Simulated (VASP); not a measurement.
Crystal: SrB3Pt.

```
Sr B Pt
1.0
     4.13885    0.00000    0.00000
     0.00000    4.13885    0.00000
     0.00000    0.00000    4.13885
Sr B Pt
1 3 1
Cartesian
  0.0000 0.0000 0.0000
  2.0694 0.0000 0.0000
  0.0000 2.0694 0.0000
  0.0000 0.0000 2.0694
  2.0694 2.0694 2.0694
```

```yaml
Program: VASP 6.6.1
Task: relaxation of cell and atoms
Functional: PBE
Potentials_or_basis: VASP PAW PBE potentials, release 64 (Sr_sv, B, Pt)
Cutoff: 600 eV
k_mesh: 4 × 4 × 4
Occupations: gaussian, width 0.1 eV
Spin: no spin polarisation
```

At the start: pressure 12.4 GPa; volume 14.18 Å³/atom.

Problem. How do energy, volume and symmetry change on relaxing?

Solution. Over 4 steps the energy falls by 173.3 meV/atom and the volume is 19.67 Å³/atom (+38.7 %); space group Pm-3m (No. 221, to 0.05 Å).

The path:
```tsv
step	energy change (eV)	largest force (eV/Å)	pressure (GPa)	volume (Å³)
1	0.0000	0.0000	12.42	70.90
2	-0.6342	0.0000	5.04	82.79
3	-0.8631	0.0000	-0.52	100.41
4	-0.8664	0.0000	0.01	98.35
```

Final structure:
```
Sr B Pt
1.0
     4.61591    0.00000    0.00000
     0.00000    4.61591    0.00000
     0.00000    0.00000    4.61591
Sr B Pt
1 3 1
Direct
  0.00000 0.00000 0.00000
  0.50000 0.00000 0.00000
  0.00000 0.50000 0.00000
  0.00000 0.00000 0.50000
  0.50000 0.50000 0.50000
```

Caveat: the k points lie up to 0.34 Å⁻¹ apart in the final cell; the volume moved by over 15 % at a fixed basis, so the end points are rough.

Timing: the PBE cell relaxation behind this (5 atoms in its input) took 42 s (wall time) on one MPI rank of Intel Xeon 6975P-C (Granite Rapids). The command was `mpirun -np 1 vasp_std > vasp.out`. The host was shared with other jobs, which can slow a run.

A second look at the settings:

The output of the VASP run above holds a warning:

```
Your highest band is occupied at some k-points! Unless you are
performing a calculation for an insulator or semiconductor, without
unoccupied bands, you have included TOO FEW BANDS!! Please increase
the parameter NBANDS in file INCAR to ensure that the highest band
is unoccupied at all k-points. It is always recommended to include
a few unoccupied bands to accelerate the convergence of
molecular-dynamics runs (even for insulators or semiconductors),
since the presence of unoccupied bands improves wavefunction
prediction and helps to suppress 'band-crossings'.
```

With 18 bands the highest one wasn't always empty. A run without an empty band can't tell whether further states should be occupied, and if they should, its results are off.

So the calculation was run again with this line in the INCAR, and nothing else changed:

```
NBANDS = 26
```

The warning no longer appears.

|  | first run | second run |
| --- | --- | --- |
| energy per atom, σ → 0 (eV) | -2.4882 | -2.4910 |
| relaxed volume per atom (Å³) | 19.67 | 19.73 |
| relaxed length of the first cell vector (Å) | 4.616 | 4.621 |

With the change the energy per atom falls by 0.0028 eV. As far as this setting goes, the second run's values are the better ones. But the second run ends far from its input cell, whose plane waves it kept, so it should be relaxed again from there. The other settings and the input cell are as before, and weren't tested.

Both runs used VASP 6.6.1, the later one in a build with local bug fixes that don't change this comparison. The second took 73 s on one core of an Intel Xeon 6975P-C, on a shared host.
